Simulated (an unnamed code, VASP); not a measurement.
# ZrSeS in two plane-wave programs, part 2 of 2

Aim: how closely do two programs agree when they are given the same cell, functional and k mesh? The cell is taken from a series of runs on this material, whose earlier steps may have relaxed, scaled, displaced or heated it; both programs get it as it stands.

VASP 6.6.1 and the unnamed code.

So far: Starting point; the unnamed code: zone-centre phonons, PBEsol.

**3. VASP: zone-centre phonons, PBEsol**

Level of this step: PBEsol; plane waves and PAW (Zr_sv, S, Se) (VASP).

The same cell, functional and mesh now go to VASP, with its own data sets.

Lines of VASP's logs that name or quote its potential files are left out.

The input, INCAR:

```
SYSTEM = ZrSeS
PREC = Accurate
ENCUT = 500
EDIFF = 1E-08
NELM = 120
ISMEAR = 0
SIGMA = 0.01
LREAL = .FALSE.
ALGO = Normal
GGA = PS
NBANDS = 18
LASPH = .TRUE.
LORBIT = 11
LWAVE = .FALSE.
LCHARG = .FALSE.
ISIF = 2
LDIPOL = .TRUE.
IDIPOL = 3
DIPOL = 0.5 0.5 0.332
LVHAR = .TRUE.
IBRION = 8
GGA_COMPAT = .FALSE.
EFERMI = MIDGAP
NELMDL = -8
KPAR = 2
```

The input, POSCAR:

```
ZrSeS
1.0
    3.7958941755      0.0000000000      0.0000000000
   -1.8979470878      3.2873407861      0.0000000000
    0.0000000000      0.0000000000     30.0000000000
Zr S Se
1 1 1
Direct
    0.0000000000      0.0000000000      0.3350367543
    0.3333333333      0.6666666667      0.3794306741
    0.6666666667      0.3333333333      0.2821992384
```

The input, KPOINTS:

```
Automatic mesh
0
Gamma
12 12 1
0 0 0
```

PAW data sets: Zr_sv, S and Se (PBE family, release 64).

Launch:

```
> mpirun -np 2 vasp_std
```

Numbers of over 12 decimals in the logs are rounded to 6 here.

The log of the run:

```text
[banner, memory and clock lines left out]
running    2 mpi-ranks, on    1 nodes
 distrk:  each k-point on    1 cores,    2 groups
 distr:  one band on    1 cores,    1 groups

 POSCAR found type information on POSCAR ZrS Se
 POSCAR found :  3 types and       3 ions
|                                                                             |
|               ----> ADVICE to this user running VASP <----                  |
|                                                                             |
|     You enforced a specific xc type in the INCAR file but a different       |
|     [... a line on the potential file left out ...]
|     I HOPE YOU KNOW WHAT YOU ARE DOING!                                     |
|                                                                             |

 LDA part: xc-table for (Slater+PW92), standard interpolation
 POSCAR, INCAR and KPOINTS ok, starting setup
 FFT: planning ... GRIDC
 FFT: planning ... GRID_SOFT
 FFT: planning ... GRID
 WAVECAR not read
 entering main loop
       N       E                     dE             d eps       ncg     rms          rms(c)
DAV:   1     0.192511285316E+03    0.19251E+03   -0.93391E+03   828   0.924E+02
DAV:   2     0.226621579602E+01   -0.19025E+03   -0.18560E+03   942   0.216E+02
DAV:   3    -0.222697118169E+02   -0.24536E+02   -0.24475E+02  1158   0.764E+01
DAV:   4    -0.235231055054E+02   -0.12534E+01   -0.12510E+01  1030   0.142E+01
DAV:   5    -0.235618368469E+02   -0.38731E-01   -0.38717E-01  1062   0.254E+00
DAV:   6    -0.235625442675E+02   -0.70742E-03   -0.70728E-03  1006   0.383E-01
DAV:   7    -0.235625642000E+02   -0.19933E-04   -0.19932E-04  1080   0.552E-02
DAV:   8    -0.235625647505E+02   -0.55051E-06   -0.55040E-06  1016   0.967E-03    0.145E+01
DAV:   9    -0.216646257787E+02    0.18979E+01   -0.62734E+00   758   0.138E+01    0.633E+00
DAV:  10    -0.215933371451E+02    0.71289E-01   -0.61042E-01  1024   0.418E+00    0.247E+00
DAV:  11    -0.215896379139E+02    0.36992E-02   -0.70110E-02   920   0.162E+00    0.536E-01
DAV:  12    -0.215883426876E+02    0.12952E-02   -0.76518E-03   908   0.597E-01    0.289E-01
DAV:  13    -0.215877626378E+02    0.58005E-03   -0.13550E-03  1000   0.237E-01    0.108E-01
DAV:  14    -0.215876326750E+02    0.12996E-03   -0.15805E-04   942   0.657E-02    0.502E-02
[...]
DAV:  24    -0.215880793550E+02   -0.58848E-05   -0.19519E-07   854   0.101E-03    0.711E-04
DAV:  25    -0.215880826710E+02   -0.33161E-05   -0.75889E-08   870   0.738E-04    0.830E-04
DAV:  26    -0.215880838475E+02   -0.11764E-05   -0.16981E-08   800   0.339E-04    0.394E-04
DAV:  27    -0.215880844486E+02   -0.60118E-06   -0.36675E-09   756   0.245E-04    0.354E-04
DAV:  28    -0.215880846815E+02   -0.23290E-06   -0.72612E-10   728   0.141E-04    0.383E-05
DAV:  29    -0.215880847508E+02   -0.69283E-07    0.84956E-10   630   0.562E-05    0.389E-05
DAV:  30    -0.215880847766E+02   -0.25788E-07    0.95185E-10   592   0.364E-05    0.255E-05
DAV:  31    -0.215880847811E+02   -0.44561E-08    0.10273E-09   508   0.144E-05
   1 F= -.21588085E+02 E0= -.21588085E+02  d E =0.000000E+00
 Linear response reoptimize wavefunctions to high precision
DAV:   1    -0.215880847840E+02   -0.29590E-08    0.10225E-09   578   0.123E-05
DAV:   2    -0.215880847840E+02    0.65484E-10    0.10470E-09   478   0.337E-06
DAV:   3    -0.215880847840E+02   -0.69122E-10    0.10392E-09   460   0.160E-06
 Linear response DOF=           6
 Linear response progress:
  Degree of freedom:   1/  6
       N       E                     dE             d eps       ncg     rms          rms(c)
RMM:   1    -0.718060403921E+00   -0.71806E+00    0.30238E+00  2940   0.147E+01
RMM:   2    -0.665882962168E+00    0.52177E-01   -0.22105E-01  4270   0.289E+00    0.227E-01
RMM:   3    -0.668163998819E+00   -0.22810E-02   -0.39297E-02  5087   0.908E-01    0.951E-02
RMM:   4    -0.670615546369E+00   -0.24515E-02   -0.93655E-03  6522   0.333E-01    0.563E-02
RMM:   5    -0.670993161422E+00   -0.37762E-03   -0.59628E-04  6593   0.109E-01    0.229E-02
[...]
RMM:  25    -0.796755324821E+00    0.10048E-06   -0.59541E-06  1764   0.339E-04    0.357E-05
RMM:  26    -0.796755135417E+00    0.18940E-06   -0.54992E-06  1597   0.308E-04    0.305E-05
RMM:  27    -0.796754866065E+00    0.26935E-06   -0.47790E-06  1601   0.285E-04    0.183E-05
RMM:  28    -0.796754796425E+00    0.69640E-07   -0.42340E-06  1726   0.247E-04    0.205E-05
RMM:  29    -0.796754659319E+00    0.13711E-06   -0.37262E-06  1606   0.226E-04    0.174E-05
RMM:  30    -0.796754534292E+00    0.12503E-06   -0.35203E-06  1628   0.205E-04    0.144E-05
RMM:  31    -0.796754464172E+00    0.70119E-07   -0.30823E-06  1706   0.183E-04    0.151E-05
RMM:  32    -0.796754427019E+00    0.37153E-07   -0.28018E-06  1723   0.165E-04    0.181E-05
RMM:  33    -0.796754451388E+00   -0.24369E-07   -0.24851E-06  1452   0.149E-04    0.248E-05
RMM:  34    -0.796754421419E+00    0.29969E-07   -0.22081E-06  1412   0.135E-04    0.278E-05
RMM:  35    -0.796754465514E+00   -0.44095E-07   -0.19810E-06  1460   0.123E-04    0.351E-05
RMM:  36    -0.796754443429E+00    0.22085E-07   -0.17451E-06  1233   0.110E-04    0.373E-05
RMM:  37    -0.796754434733E+00    0.86956E-08   -0.16505E-06  1235   0.101E-04    0.397E-05
[...]
RMM:  16    -0.105078795599E+00    0.25199E-08   -0.73993E-08  7086   0.178E-05    0.180E-06
 first order change of Fermi-energy  -0.21817E-01
 force on displaced ion       2 direction 1 :  -4.688   0.001   0.001
 Linear response progress:
  Degree of freedom:   4/  6
       N       E                     dE             d eps       ncg     rms          rms(c)
RMM:   1    -0.159097882849E+00   -0.15910E+00   -0.16409E-01  1776   0.185E+00
RMM:   2    -0.132883893044E+00    0.26214E-01   -0.18148E-02  1333   0.608E-01    0.245E-01
RMM:   3    -0.130977846809E+00    0.19060E-02   -0.58232E-03  1297   0.286E-01    0.155E-01
[... 15 lines left out ...]
RMM:  19    -0.131462396226E+00    0.34521E-06    0.59917E-08  1604   0.494E-05    0.959E-06
RMM:  20    -0.131462259959E+00    0.13627E-06   -0.37278E-08  1550   0.356E-05    0.486E-06
RMM:  21    -0.131462232645E+00    0.27313E-07    0.22594E-08  1601   0.241E-05    0.253E-06
RMM:  22    -0.131462240250E+00   -0.76048E-08    0.10391E-08  1727   0.122E-05    0.196E-06
 first order change of Fermi-energy  -0.13423E+01
 force on displaced ion       2 direction 3 :  -0.000   0.000  -1.909
 Linear response progress:
  Degree of freedom:   5/  6
       N       E                     dE             d eps       ncg     rms          rms(c)
RMM:   1    -0.860471523719E-01   -0.86047E-01   -0.21020E-02  6820   0.124E+00
RMM:   2    -0.795200120705E-01    0.65271E-02   -0.79489E-03  5244   0.380E-01    0.899E-02
RMM:   3    -0.798630243707E-01   -0.34301E-03   -0.11100E-03  5731   0.130E-01    0.522E-02
RMM:   4    -0.802835905588E-01   -0.42057E-03   -0.33576E-04  5605   0.811E-02    0.993E-03
RMM:   5    -0.802671909675E-01    0.16400E-04   -0.10741E-04  6245   0.331E-02    0.608E-03
RMM:   6    -0.802720521590E-01   -0.48612E-05   -0.21701E-05  6608   0.146E-02    0.330E-03
RMM:   7    -0.802835691634E-01   -0.11517E-04   -0.11263E-06  6845   0.658E-03    0.209E-03
RMM:   8    -0.802872095882E-01   -0.36404E-05   -0.88220E-06  6710   0.352E-03    0.464E-04
RMM:   9    -0.802892615006E-01   -0.20519E-05    0.43512E-06  6942   0.177E-03    0.289E-04
RMM:  10    -0.802892919237E-01   -0.30423E-07   -0.19605E-06  7110   0.879E-04    0.845E-05
RMM:  11    -0.802894398635E-01   -0.14794E-06    0.12670E-06  7160   0.449E-04    0.811E-05
RMM:  12    -0.802894641459E-01   -0.24282E-07   -0.82614E-07  6899   0.246E-04    0.527E-05
RMM:  13    -0.802893968537E-01    0.67292E-07    0.32089E-07  6992   0.139E-04    0.147E-05
RMM:  14    -0.802894256446E-01   -0.28791E-07   -0.27911E-07  7178   0.773E-05    0.106E-05
RMM:  15    -0.802894267500E-01   -0.11055E-08    0.84879E-08  7284   0.403E-05    0.103E-05
 first order change of Fermi-energy  -0.20994E+00
 force on displaced ion       3 direction 1 :  -3.455  -0.001  -0.001
 Linear response progress:
  Degree of freedom:   6/  6
       N       E                     dE             d eps       ncg     rms          rms(c)
RMM:   1    -0.132894198361E+00   -0.13289E+00   -0.80436E-02  1786   0.149E+00
RMM:   2    -0.110176902222E+00    0.22717E-01   -0.10004E-02  1349   0.522E-01    0.186E-01
RMM:   3    -0.108683080951E+00    0.14938E-02   -0.49435E-03  1311   0.247E-01    0.104E-01
RMM:   4    -0.108711117745E+00   -0.28037E-04   -0.55581E-04  1487   0.100E-01    0.639E-02
RMM:   5    -0.108904745645E+00   -0.19363E-03   -0.18150E-04  1526   0.526E-02    0.192E-02
RMM:   6    -0.108995695287E+00   -0.90950E-04   -0.52564E-05  1606   0.255E-02    0.824E-03
RMM:   7    -0.109050534549E+00   -0.54839E-04   -0.12657E-05  1603   0.136E-02    0.448E-03
RMM:   8    -0.109110702450E+00   -0.60168E-04   -0.12899E-05  1523   0.876E-03    0.209E-03
RMM:   9    -0.109131755446E+00   -0.21053E-04   -0.35409E-06  1669   0.441E-03    0.103E-03
RMM:  10    -0.109165233729E+00   -0.33478E-04   -0.40682E-06  1492   0.334E-03    0.556E-04
RMM:  11    -0.109181884969E+00   -0.16651E-04   -0.25580E-06  1596   0.237E-03    0.382E-04
RMM:  12    -0.109187210380E+00   -0.53254E-05   -0.16584E-06  1628   0.133E-03    0.233E-04
RMM:  13    -0.109189272622E+00   -0.20622E-05   -0.42980E-07  1596   0.946E-04    0.131E-04
RMM:  14    -0.109189294254E+00   -0.21632E-07   -0.27360E-07  1595   0.733E-04    0.961E-05
[...]
RMM:  20    -0.109185903255E+00    0.12943E-06   -0.18895E-07  1561   0.337E-05    0.283E-06
RMM:  21    -0.109185890773E+00    0.12482E-07   -0.42191E-08  1679   0.201E-05    0.213E-06
RMM:  22    -0.109185914054E+00   -0.23281E-07   -0.41833E-08  1626   0.110E-05    0.728E-07
RMM:  23    -0.109185933443E+00   -0.19390E-07   -0.11509E-08  1689   0.575E-06    0.846E-07
RMM:  24    -0.109185983605E+00   -0.50162E-07   -0.21229E-08  1451   0.445E-06    0.374E-07
RMM:  25    -0.109186003357E+00   -0.19752E-07   -0.17955E-08  1401   0.269E-06    0.319E-07
RMM:  26    -0.109186036376E+00   -0.33019E-07   -0.57471E-09  1300   0.269E-06    0.140E-07
RMM:  27    -0.109186041332E+00   -0.49562E-08   -0.65054E-09  1121   0.194E-06    0.982E-08
 first order change of Fermi-energy  -0.53906E+00
 force on displaced ion       3 direction 3 :  -0.000   0.000  -2.295
 Linear response finished
```

OUTCAR, selected parts (step 3):

```text
ion  position               nearest neighbor table
   1  0.000  0.000  0.335-   2 2.56   2 2.56   2 2.56   3 2.70   3 2.70   3 2.70
   2  0.333  0.667  0.379-   1 2.56   1 2.56   1 2.56
   3  0.667  0.333  0.282-   1 2.70   1 2.70   1 2.70

  LATTYP: Found a hexagonal cell.
 ALAT       =     3.7958941755
 C/A-ratio  =     7.9032761750

 Subroutine GETGRP returns: Found  6 space group operations
 (whereof  6 operations were pure point group operations)

The static configuration has the point symmetry C_3v.

 Found     19 irreducible k-points:

   k-points           NKPTS =     19   k-points in BZ     NKDIM =     19   number of bands    NBANDS=     18

   dimension x,y,z NGX =    28 NGY =   28 NGZ =  224
   dimension x,y,z NGXF=    56 NGYF=   56 NGZF=  448

   ENCUT  =  500.0 eV  36.75 Ry    6.06 a.u.   6.92  6.92 54.70*2*pi/ulx,y,z

   NELECT =      24.0000    total number of electrons

 k-points in reciprocal lattice and weights: Automatic mesh
   0.00000000  0.00000000  0.00000000       0.007
   0.08333333 -0.00000000  0.00000000       0.042
   0.16666667  0.00000000  0.00000000       0.042
   0.25000000  0.00000000  0.00000000       0.042
   0.33333333 -0.00000000  0.00000000       0.042
   0.41666667 -0.00000000  0.00000000       0.042
   0.50000000  0.00000000  0.00000000       0.021
   0.08333333  0.08333333  0.00000000       0.042
   0.16666667  0.08333333  0.00000000       0.083
[...]
0.33333333  0.25000000  0.00000000       0.083
   0.33333333  0.33333333  0.00000000       0.014

 dipolmoment           0.000000      0.000000     -0.008269 electrons x Angstroem

 average (electrostatic) potential at core
       1 -87.9292       2 -94.7469       3 -60.9778

  Total       -1.7632700     -1.7632700      0.0411789      0.0000000      0.0000000     -0.0000000
  in kB       -7.5465653     -7.5465653      0.1762402      0.0000000      0.0000000     -0.0000000
  external PRESSURE =      -4.9722968 kB  Pullay stress =       0.0000000 kB

  energy-cutoff  :      500.00
  volume of cell :      374.35
      direct lattice vectors                 reciprocal lattice vectors
     3.795894175  0.000000000  0.000000000     0.263442539  0.152098621  0.000000000
    -1.897947088  3.287340786  0.000000000     0.000000000  0.304197242  0.000000000
     0.000000000  0.000000000 30.000000000     0.000000000  0.000000000  0.033333333

 POSITION                                       TOTAL-FORCE (eV/Angst)
 -----------------------------------------------------------------------------------
      0.00000      0.00000     10.05110         0.000000     -0.000000      0.004834
     -0.00000      2.19156     11.38292        -0.000000      0.000000      0.017843
      1.89795      1.09578      8.46598         0.000000     -0.000000     -0.022676
 -----------------------------------------------------------------------------------
    total drift:                               -0.000000      0.000000      0.000019

 Eigenvectors and eigenvalues of the dynamical matrix
 ----------------------------------------------------

   1 f  =   10.509317 THz    66.031984 2PiTHz  350.553072 cm-1    43.463022 meV
             X         Y         Z           dx          dy          dz
      0.000000  0.000000 10.051103     0.000000   -0.000000    0.962709
     -0.000000  2.191561 11.382920    -0.000000   -0.000000   -0.254398
      1.897947  1.095780  8.465977     0.000000   -0.000000   -0.092047

   2 f  =    6.881920 THz    43.240379 2PiTHz  229.556144 cm-1    28.461322 meV
             X         Y         Z           dx          dy          dz
      0.000000  0.000000 10.051103    -0.000000   -0.000000   -0.117261
     -0.000000  2.191561 11.382920    -0.000000   -0.000000   -0.698994
      1.897947  1.095780  8.465977     0.000000   -0.000000    0.705448

   3 f  =    6.534947 THz    41.060281 2PiTHz  217.982356 cm-1    27.026356 meV
             X         Y         Z           dx          dy          dz
      0.000000  0.000000 10.051103    -0.100655    0.208171    0.000000
     -0.000000  2.191561 11.382920     0.397744   -0.822598    0.000000
      1.897947  1.095780  8.465977    -0.145464    0.300843    0.000000

   4 f  =    6.534947 THz    41.060281 2PiTHz  217.982356 cm-1    27.026356 meV
             X         Y         Z           dx          dy          dz
      0.000000  0.000000 10.051103     0.208171    0.100655   -0.000000
     -0.000000  2.191561 11.382920    -0.822598   -0.397744    0.000000
      1.897947  1.095780  8.465977     0.300843    0.145464   -0.000000

   5 f  =    3.450903 THz    21.682666 2PiTHz  115.109749 cm-1    14.271783 meV
             X         Y         Z           dx          dy          dz
      0.000000  0.000000 10.051103     0.306562   -0.634030    0.000000
     -0.000000  2.191561 11.382920    -0.034727    0.071823    0.000000
      1.897947  1.095780  8.465977    -0.307083    0.635108    0.000000

   6 f  =    3.450903 THz    21.682666 2PiTHz  115.109749 cm-1    14.271783 meV
             X         Y         Z           dx          dy          dz
      0.000000  0.000000 10.051103     0.634030    0.306562   -0.000000
     -0.000000  2.191561 11.382920    -0.071823   -0.034727   -0.000000
      1.897947  1.095780  8.465977    -0.635108   -0.307083    0.000000

   7 f/i=    0.002285 THz     0.014360 2PiTHz    0.076234 cm-1     0.009452 meV
             X         Y         Z           dx          dy          dz
      0.000000  0.000000 10.051103    -0.147784    0.654767    0.000000
     -0.000000  2.191561 11.382920    -0.087727    0.388680    0.000000
      1.897947  1.095780  8.465977    -0.137612    0.609701    0.000000

   8 f/i=    0.002285 THz     0.014360 2PiTHz    0.076234 cm-1     0.009452 meV
             X         Y         Z           dx          dy          dz
      0.000000  0.000000 10.051103    -0.654767   -0.147784    0.000000
     -0.000000  2.191561 11.382920    -0.388680   -0.087727   -0.000000
      1.897947  1.095780  8.465977    -0.609701   -0.137612    0.000000

   9 f/i=    5.935967 THz    37.296780 2PiTHz  198.002544 cm-1    24.549176 meV
             X         Y         Z           dx          dy          dz
      0.000000  0.000000 10.051103    -0.000000    0.000000   -0.243805
     -0.000000  2.191561 11.382920    -0.000000    0.000000   -0.668348
      1.897947  1.095780  8.465977    -0.000000    0.000000   -0.702759

 ELASTIC MODULI CONTR FROM IONIC RELAXATION (kBar)
 Direction    XX          YY          ZZ          XY          YZ          ZX
 --------------------------------------------------------------------------------
 XX         -86.7094    -59.9401   -114.6647      0.0000     39.8747     -0.0000
 YY         -59.9401    -86.7094   -114.6647      0.0000    -39.8747      0.0000
 ZZ        -114.6647   -114.6647   -180.0873      0.0000     -0.0000      0.0000
 XY           0.0000      0.0000      0.0000    -13.3847      0.0000     36.1585
 YZ          39.8747    -39.8747     -0.0000      0.0000   -128.2210      0.0000
 ZX          -0.0000      0.0000      0.0000     36.1585      0.0000   -104.3316
 --------------------------------------------------------------------------------

 vacuum level on the upper side and lower side of the slab         1.943         2.063
```

The gap is read on the k-mesh alone, so it is an upper bound where the band edges lie off the mesh. Energies printed during the response cycles are not total energies of the cell. The PAW data sets were made with PBE, which is usual practice but a small mismatch for other functionals.

**4. Differences**

Known differences besides the potentials themselves: fixed occupations in the unnamed code, narrow Gaussian smearing in VASP; the unnamed code cuts the interaction across the vacuum, VASP repeats the sheet with a dipole correction (LDIPOL); the data sets hold 34 valence electrons in the unnamed code (on its PAW soft_1 files) and 24 in VASP; the cutoff is 420 eV in the unnamed code and 500 eV in VASP; the unnamed code makes its cores anew for this functional, VASP keeps those of its PBE data sets. Total energies have different zeros and are not compared.

Compared:

| quantity | unnamed code | VASP | difference |
| --- | --- | --- | --- |
| frequency 1 of the sorted lists (cm⁻¹) | 0.0 | -198.0 | +198.0 |

That frequency is where the two lists differ most. Here are all the zone-centre modes by rising frequency (cm⁻¹; imaginary ones negative). Three are rigid translations and should lie at zero:

| program | modes |
| --- | --- |
| unnamed code | 0.0, 0.0, 0.0, 114.2, 114.2, 216.2, 217.4, 217.4, 298.3 |
| VASP | -198.0, -0.1, -0.1, 115.1, 115.1, 218.0, 218.0, 229.6, 350.6 |

Not compared: the zone-centre modes one by one (VASP has an acoustic mode far from zero). Where the cell holds vacuum, a pressure given here is an average over it and none of the material.

**5. Results**

```json
{
  "difference in frequency 1 of the sorted lists (zone-centre phonons, PBEsol)": "198 cm⁻¹"
}
```

**Reading.** The difference in frequency 1 of the sorted lists is 198 cm⁻¹ (zone-centre phonons, PBEsol). The data sets hold unlike numbers of valence electrons (34 in the unnamed code and 24 in VASP), so part of the differences may come from the potentials. What causes the difference of the zone-centre phonons, PBEsol pair stays open here. How closely two codes agree says nothing of how well the functional describes the real material.

**Going back: the dipole correction in a response run**

The input of VASP's phonon run in step 3 combines linear response (IBRION = 8) with the dipole correction (LDIPOL). VASP doesn't warn of that, but in this version the combination can spoil the modes that move atoms along the normal. The modes show it: a free slab can be moved in any direction at no cost, so three of them must be zero, yet only two lie within 10 cm⁻¹ of zero.

The rerun leaves the dipole correction out. Changes to INCAR:

```diff
-LDIPOL = .TRUE.
-IDIPOL = 3
-DIPOL = 0.5 0.5 0.332
-LVHAR = .TRUE.
```

VASP rounds the bands to 24 for these ranks. The runs of the test:

| run | LDIPOL |
| --- | --- |
| first run | on |
| rerun | off |
| finite displacements | on |

The modes in cm⁻¹, with imaginary ones negative and each column sorted, so that a row need not be the same vibration throughout:

| no. | first run | rerun | finite displacements |
| --- | --- | --- | --- |
| 1 | -198.0 | -0.1 | -0.1 |
| 2 | -0.1 | -0.1 | -0.1 |
| 3 | -0.1 | 0.0 | 0.0 |
| 4 | 115.1 | 115.1 | 115.2 |
| 5 | 115.1 | 115.1 | 115.2 |
| 6 | 218.0 | 216.7 | 216.7 |
| 7 | 218.0 | 218.0 | 218.0 |
| 8 | 229.6 | 218.0 | 218.0 |
| 9 | 350.6 | 298.1 | 298.8 |

Finite displacements (IBRION = 6) are an independent check, and do work with the dipole correction. Row by row, the rerun and that check differ by at most 0.7 cm⁻¹. The first run was on 2 MPI ranks of AMD EPYC 7R43 (Zen 3), shared host. The new runs used another build of VASP 6.6.1, on 16 MPI ranks of AMD EPYC (Zen 5) in a virtual machine, shared host.

Row by row, the first run and the rerun differ most at no. 1 (-198.0 against -0.1 cm⁻¹), no. 8 (229.6 against 218.0 cm⁻¹) and no. 9 (350.6 against 298.1 cm⁻¹). These values supersede the first ones. Other numbers and conclusions above still rest on the first settings, and may be off too.

[Lines on the potential files, build, host, timing and source positions are cut from VASP's logs without a mark.]

[Logs are printed without paths, hosts, clocks, repeated set-up lines and the standing remarks that a program may print on its own settings, such as how far it seeks lower states.]

[Hosts, paths, dates, database ids (printed as entryN), source tags and the programs' standing remarks are cut or masked in the printed files.]

[VASP runs that did not converge can be left out without a line of their own.]
